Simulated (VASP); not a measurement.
# PdGe: results and run times by method

The system is a crystal of composition PdGe. A run at the r²SCAN level (8 atoms, 6×8×6 k mesh) finished in 4.1 min in VASP, with 8 MPI ranks on an Intel Xeon Platinum 8488C (Sapphire Rapids). Every run below took under five minutes.

Cell: 8 atoms, space group Pnma, edges of 5.867, 3.554 and 6.365 Å, angles of 90°, 16.59 Å³ per atom. Single points with forces and stress, run with VASP 6.6.1. Settings: plane waves to 520 eV with PAW (Ge_d, Pd); no spin polarisation.

| Method | k mesh | Gap (eV) | Pressure (GPa) | Largest force (eV/Å) | Wall time | Hardware |
| --- | --- | --- | --- | --- | --- | --- |
| PBE | 4×6×4 | none | −0.1 | 0.031 | 63 s | 1 MPI rank, Intel Xeon 6975P-C (Granite Rapids) |
| r²SCAN | 6×8×6 | none | −3.8 | 0.112 | 4.1 min | 8 MPI ranks, Intel Xeon Platinum 8488C (Sapphire Rapids) |

No ratio is drawn from the two times, since the runs differ in hardware and settings.

The r²SCAN run was launched with `mpirun -np 8 vasp_std > vasp.out`.

Each time is the wall time of a single run on a shared host, where other jobs can slow it. Results belong to these settings; their convergence is not shown here.

A second look at the settings:

There is a warning in the output of one of the VASP runs behind these results (GePd, PBE, 4×6×4 mesh):

```
You have a (more or less) 'small supercell' and for smaller cells
it is recommended to use the reciprocal-space projection scheme!
The real-space optimization is not efficient for small cells and it
is also less accurate ...
Therefore, set LREAL=.FALSE. in the INCAR file.
```

LREAL = Auto evaluates the projectors on a real-space grid. That approximation is meant to save time in large cells, and LREAL = .FALSE. avoids its error.

So the calculation was run again with this line in the INCAR, and nothing else changed:

```
LREAL = .FALSE.
```

The warning no longer appears.

|  | first run | second run |
| --- | --- | --- |
| largest force on an atom (eV/Å) | 0.031 | 0.023 |

Here the changes are small in absolute terms, which could only be known by checking.

Both runs used VASP 6.6.1, the later one in a build with local bug fixes. The second took 108 s on one core of an Intel Xeon 6975P-C, on a shared host.
